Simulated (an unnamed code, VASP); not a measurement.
**SnGeSe2S2: VASP beside the unnamed code**

One calculation is typed for both programs; each brings its own data sets. How far apart do they land? The cell is taken from a series of runs on this material, whose earlier steps may have relaxed, scaled, displaced or heated it; both programs get it as it stands.

Main program and level: unnamed code; plane waves, with VASP 6.6.1 beside it; HSE06.

## Step 1: The starting structure

The cell holds 6 atoms: 1 Sn, 2 S, 1 Ge and 2 Se. Cell: a = 3.587 Å, b = 3.587 Å, c = 40.500 Å, α = 90.0°, β = 90.0°, γ = 120.0°. Vacuum lies along c.

## Step 2: VASP: G0W0 gap, HSE06

Quasiparticle shifts depend on high empty states and on the cores, so they are the hardest test of two PAW sets.

Lines of VASP's logs that name or quote its potential files are left out.

The run reads the wave functions of an earlier VASP run, which isn't shown here.

File INCAR:

```
SYSTEM = SnGeSe2S2
PREC = Accurate
ENCUT = 400
ISMEAR = 0
SIGMA = 0.01
LREAL = .FALSE.
LHFCALC = .TRUE.
AEXX = 0.25
GGA = PE
HFSCREEN = 0.2
LASPH = .TRUE.
NBANDS = 410
PRECFOCK = Fast
ALGO = EVGW0
NELMGW = 1
ENCUTGW = 52
NOMEGA = 64
NBANDSGW = 34
LWAVE = .FALSE.
LCHARG = .FALSE.
```

File POSCAR:

```
SnGeSe2S2
1.0
    3.5871182775      0.0000000000      0.0000000000
   -1.7935591387      3.1065355547      0.0000000000
    0.0000000000      0.0000000000     40.5000000000
Sn S Ge Se
1 2 1 2
Direct
    0.0000000000      0.0000000000      0.4301677019
    0.3333333333      0.6666666667      0.4671937754
    0.6666666667      0.3333333333      0.3933903824
    0.6666666667      0.3333333333      0.5697525906
    0.3333333333      0.6666666667      0.6066096176
    0.0000000000      0.0000000000      0.5329402371
```

File KPOINTS:

```
Automatic mesh
0
Gamma
3 3 1
0 0 0
```

PAW data sets: Sn_d_GW, S_GW, Ge_d_GW and Se_GW (PBE family, release 64).

Command:

```sh
export OMP_NUM_THREADS=4
mpirun -np 1 vasp_std
```

Numbers of over 12 decimals in the logs are rounded to 6 here.

Output:

```text
[banner, memory and clock lines left out]
running    1 mpi-ranks, on    1 nodes
 distrk:  each k-point on    1 cores,    1 groups
 distr:  one band on    1 cores,    1 groups
 Offloading initialized ...    1 GPUs detected
 POSCAR found type information on POSCAR SnS GeSe
 POSCAR found :  4 types and       6 ions
|                                                                             |
|           W    W    AA    RRRRR   N    N  II  N    N   GGGG   !!!           |
|           W    W   A  A   R    R  NN   N  II  NN   N  G    G  !!!           |
|           W    W  A    A  R    R  N N  N  II  N N  N  G       !!!           |
|           W WW W  AAAAAA  RRRRR   N  N N  II  N  N N  G  GGG   !            |
|           WW  WW  A    A  R   R   N   NN  II  N   NN  G    G                |
|           W    W  A    A  R    R  N    N  II  N    N   GGGG   !!!           |
|                                                                             |
|     The default for ENCUTGWSOFT is different in this version of VASP.       |
|     please manually set ENCUTGWSOFT =52 in the INCAR file.                  |
|                                                                             |

 LDA part: xc-table for (Slater+PW92), standard interpolation
 found WAVECAR, reading the header
 POSCAR, INCAR and KPOINTS ok, starting setup
 FFT: planning ... GRIDC
 FFT: planning ... GRID_SOFT
 FFT: planning ... GRID
 reading WAVECAR
 the WAVECAR file was read successfully
 initial charge from wavefunction

 The Fermi energy was updated, please check that it is located mid-gap
 values below the HOMO (VB) or above the LUMO (CB) will cause erroneous energies
 E-fermi :  -2.5708

 calculate exact exchange contribution
 the WAVEDER file was read successfully
energies w=
    0.000    0.000    0.637    0.000    1.273    0.000    1.906    0.000
    2.535    0.000    3.159    0.000    3.778    0.000    4.389    0.000
    4.994    0.000    5.591    0.000    6.180    0.000    6.761    0.000
    7.334    0.000    7.900    0.000    8.459    0.000    9.012    0.000
    9.558    0.000   10.099    0.000   10.636    0.000   11.169    0.000
   11.700    0.000   12.228    0.000   12.756    0.000   13.285    0.000
   13.815    0.000   14.347    0.000   14.884    0.000   15.426    0.000
   15.974    0.000   16.532    0.000   17.099    0.000   17.677    0.000
   18.270    0.000   18.878    0.000   19.504    0.000   20.151    0.000
   20.821    0.000   21.518    0.000   22.246    0.000   23.007    0.000
   23.808    0.000   24.653    0.000   25.548    0.000   26.500    0.000
   27.518    0.000   28.612    0.000   29.791    0.000   31.072    0.000
   32.468    0.000   34.001    0.000   35.694    0.000   37.578    0.000
   39.690    0.000   42.078    0.000   44.801    0.000   47.941    0.000
   51.603    0.000   55.931    0.000   61.128    0.000   67.482    0.000
   75.428    0.000   85.641    0.000   99.241    0.000  118.221    0.000
 responsefunction array rank=     408
 LDA part: xc-table for (Slater+PW92), standard interpolation

 allocating  64 responsefunctions rank=   408
 shmem allocating  64 responsefunctions rank=   408
 response function shared by NCSHMEM nodes    1
 Doing            64  frequencies on each core in blocks of            64
NQ=   1    0.0000    0.0000    0.0000,
|.........|.........|.........|.........|.........|.........|.........|.........
 performed        263000 updates of chi_q(r,r)
 total number of BLAS operations        289.98 Gflops
NQ=   2    0.3333    0.0000    0.0000,
|.........|.........|.........|.........|.........|.........|.........|.........
 performed        693000 updates of chi_q(r,r)
 total number of BLAS operations        787.45 Gflops
NQ=   3    0.3333    0.3333    0.0000,
|.........|.........|.........|.........|.........|.........|.........|.........
 performed       1012000 updates of chi_q(r,r)
 total number of BLAS operations       1212.42 Gflops
 resolving degeneracies of screened two electron integrals

 calculate QP shifts <psi_nk| G(iteration)W_0 |psi_nk>: iteration 1
 entering main loop
```

OUTCAR, selected parts (step 2):

```text
ion  position               nearest neighbor table
   1  0.000  0.000  0.430-   3 2.55   3 2.55   3 2.55   2 2.56   2 2.56   2 2.56
   2  0.333  0.667  0.467-   1 2.56   1 2.56   1 2.56
   3  0.667  0.333  0.393-   1 2.55   1 2.55   1 2.55
   4  0.667  0.333  0.570-   6 2.55   6 2.55   6 2.55   5 2.55   5 2.55   5 2.55
   5  0.333  0.667  0.607-   4 2.55   4 2.55   4 2.55
   6  0.000  0.000  0.533-   4 2.55   4 2.55   4 2.55

  LATTYP: Found a hexagonal cell.
 ALAT       =     3.5871182775
 C/A-ratio  =    11.2903999442

 Subroutine GETGRP returns: Found  6 space group operations
 (whereof  6 operations were pure point group operations)

The static configuration has the point symmetry C_3v.

 Found      3 irreducible k-points:

   k-points           NKPTS =      3   k-points in BZ     NKDIM =      9   number of bands    NBANDS=    410

   dimension x,y,z NGX =    24 NGY =   24 NGZ =  270
   dimension x,y,z NGXF=    48 NGYF=   48 NGZF=  540

   ENCUT  =  400.0 eV  29.40 Ry    5.42 a.u.   5.85  5.85 66.05*2*pi/ulx,y,z

   NELECT =      52.0000    total number of electrons

  energy-cutoff  :      400.00
  volume of cell :      451.31
      direct lattice vectors                 reciprocal lattice vectors
     3.587118278  0.000000000  0.000000000     0.278775307  0.160950999 -0.000000000
    -1.793559139  3.106535555  0.000000000     0.000000000  0.321901997  0.000000000
     0.000000000  0.000000000 40.500000000     0.000000000 -0.000000000  0.024691358

 k-points in reciprocal lattice and weights: Automatic mesh
   0.00000000  0.00000000  0.00000000       0.111
   0.33333333  0.00000000  0.00000000       0.667
   0.33333333  0.33333333  0.00000000       0.222

 E-fermi :  -2.5708

 QP shifts <psi_nk| G(iteration)W_0 |psi_nk>: iteration 1
 for sc-GW calculations column KS-energies equals QP-energies in previous step
 and V_xc(KS)=  KS-energies - (<T + V_ion + V_H > + <T+V_H+V_ion>^1  + <V_x>^1)
 k-point   1 :       0.0000    0.0000    0.0000
  band No.  KS-energies  QP-energies   sigma(KS)   V_xc(KS)     V^pw_x(r,r')   Z            occupation Imag(sigma)
    ...
     23      -3.8879      -3.4995     -12.5963     -13.0495     -15.0674       0.8569       2.0000       0.0223
     24      -3.8879      -3.4995     -12.5963     -13.0495     -15.0674       0.8569       2.0000       0.0223
     25      -3.3250      -2.9559     -12.6595     -13.0952     -14.8820       0.8472       2.0000       0.0209
     26      -3.3250      -2.9559     -12.6595     -13.0952     -14.8820       0.8472       2.0000       0.0209
     27      -1.0829      -0.5732     -10.8052     -11.3838      -7.6218       0.8807       0.0000      -0.0104
     28      -0.1429       0.3992     -11.1408     -11.7645      -7.6294       0.8693       0.0000      -0.0370
     29       0.6133       0.9270      -9.7490     -10.1052      -5.6624       0.8804       0.0000      -0.0314
     30       1.0442       1.3689      -9.8165     -10.1897      -5.7408       0.8701       0.0000      -0.0401
    ...

 k-point   2 :       0.3333    0.0000    0.0000
  band No.  KS-energies  QP-energies   sigma(KS)   V_xc(KS)     V^pw_x(r,r')   Z            occupation Imag(sigma)
    ...
     23      -5.1896      -4.7947     -12.6997     -13.1668     -15.2773       0.8455       2.0000       0.0460
     24      -4.6783      -4.2389     -13.4711     -13.9881     -16.1125       0.8499       2.0000       0.0245
     25      -4.0995      -3.7309     -12.2207     -12.6525     -14.3999       0.8535       2.0000       0.0190
     26      -3.4903      -3.1316     -12.5455     -12.9688     -14.7452       0.8474       2.0000       0.0218
     27      -1.8166      -1.3475     -10.5721     -11.1145      -7.6595       0.8648       0.0000      -0.0017
     28      -1.2972      -0.7860     -10.8150     -11.4024      -7.5378       0.8703       0.0000      -0.0125
     29       1.5833       1.8782      -9.7386     -10.0731      -5.7666       0.8815       0.0000      -0.0461
     30       2.0565       2.2499      -9.2501      -9.4705      -5.2765       0.8775       0.0000      -0.0605
    ...

 k-point   3 :       0.3333    0.3333    0.0000
  band No.  KS-energies  QP-energies   sigma(KS)   V_xc(KS)     V^pw_x(r,r')   Z            occupation Imag(sigma)
    ...
     23      -5.5693      -5.1856     -12.6879     -13.1455     -15.4316       0.8383       2.0000       0.0630
     24      -5.3593      -4.9825     -12.9348     -13.3828     -15.5678       0.8410       2.0000       0.0334
     25      -4.5349      -4.1829     -11.9005     -12.3150     -14.1104       0.8493       2.0000       0.0490
     26      -4.1858      -3.8389     -12.2645     -12.6726     -14.4787       0.8500       2.0000       0.0302
     27      -1.1756      -0.7041     -10.5185     -11.0654      -7.6550       0.8620       0.0000      -0.0119
     28      -0.6891      -0.0949     -11.3721     -12.0577      -8.2637       0.8666       0.0000      -0.0118
     29       2.3365       2.6507      -9.7893     -10.1464      -5.9915       0.8797       0.0000      -0.0525
     30       2.5565       2.8887      -9.9106     -10.2883      -5.9329       0.8793       0.0000      -0.0803
    ...
```

## A fault in the set-up: too few frequencies

VASP gave no warning about it, but the frequency grid of VASP's run of step 2 is coarse. The input set NOMEGA = 64 and nothing else about the grid, which reaches 118 eV with a spacing of 0.54 eV near 10 eV. Unless CSHIFT is set, fewer frequencies also mean a wider broadening of the response, and a wide broadening shifts the quasiparticle levels.

The cure is more frequencies, with the end of the grid's dense part (OMEGAMAX) set by hand. CSHIFT is fixed as well, or the broadening would change with every grid. After a fresh ground state and empty bands, the GW step runs with these changes:

```diff
-NOMEGA = 64
+NOMEGA = 384
+MAXMEM = 1400
+OMEGAMAX = 30
+CSHIFT = 0.2
```

MAXMEM only caps each rank's memory. Started by `mpirun -np 10 vasp_std`, it gives these band edges in OUTCAR:

```text
 k-point   1 :       0.0000    0.0000    0.0000
  band No.  KS-energies  QP-energies   sigma(KS)   V_xc(KS)     V^pw_x(r,r')   Z            occupation Imag(sigma)
    ...
     26      -3.3251      -2.9196     -12.6164     -13.0956     -14.8821       0.8462       2.0000       0.0043
    ...
 k-point   2 :       0.3333    0.0000    0.0000
  band No.  KS-energies  QP-energies   sigma(KS)   V_xc(KS)     V^pw_x(r,r')   Z            occupation Imag(sigma)
    ...
     27      -1.8165      -1.3749     -10.6077     -11.1144      -7.6595       0.8716       0.0000      -0.0093
```

All runs of the test:

| run | NOMEGA | OMEGAMAX (eV) | CSHIFT (eV) | spacing near 10 eV (eV) | gap (eV) |
| --- | --- | --- | --- | --- | --- |
| first run | 64 | default | default | 0.54 | 1.608 |
| the same again | 64 | default | default | 0.54 | 1.608 |
| test | 192 | 30 | 0.4 | 0.28 | 1.601 |
| test | 192 | 30 | 0.2 | 0.28 | 1.540 |
| rerun | 384 | 30 | 0.2 | 0.14 | 1.545 |
| test | 384 | 30 | 0.1 | 0.14 | 1.522 |

Doubling the grid from 192 to 384 points moves the gap by 5 meV. Halving the broadening from 0.4 to 0.2 eV moves it by 61 meV, and halving it again by 23 meV. So the frequency integration is now good to about 0.06 eV. The first run was on 1 × NVIDIA H100 80GB HBM3 (shared with other runs) with 1 MPI rank × 4 threads of AMD EPYC 7R13 (Zen 3), shared host. The new runs used another build of VASP 6.6.1, on 10 MPI ranks of AMD EPYC (Zen 3) in a virtual machine, shared host.

The quasiparticle gap on this mesh is 1.54 eV, not 1.61 eV: the first grid put it 0.06 eV (4 %) too high. The smallest direct gap goes from 1.78 to 1.72 eV. Anything else that rests on VASP's first quasiparticle levels still carries the first grid's error. The reruns keep the bands, response cutoff and k mesh of the first, so they say nothing about convergence in those.

[end of part 1 of 2]

[Lines on the potential files, build, host, timing and source positions are cut from VASP's logs without a mark.]

[Logs are printed without paths, hosts, clocks, repeated set-up lines and the standing remarks that a program may print on its own settings, such as how far it seeks lower states.]

[Hosts, paths, dates, database ids (printed as entryN), source tags and the programs' standing remarks are cut or masked in the printed files.]
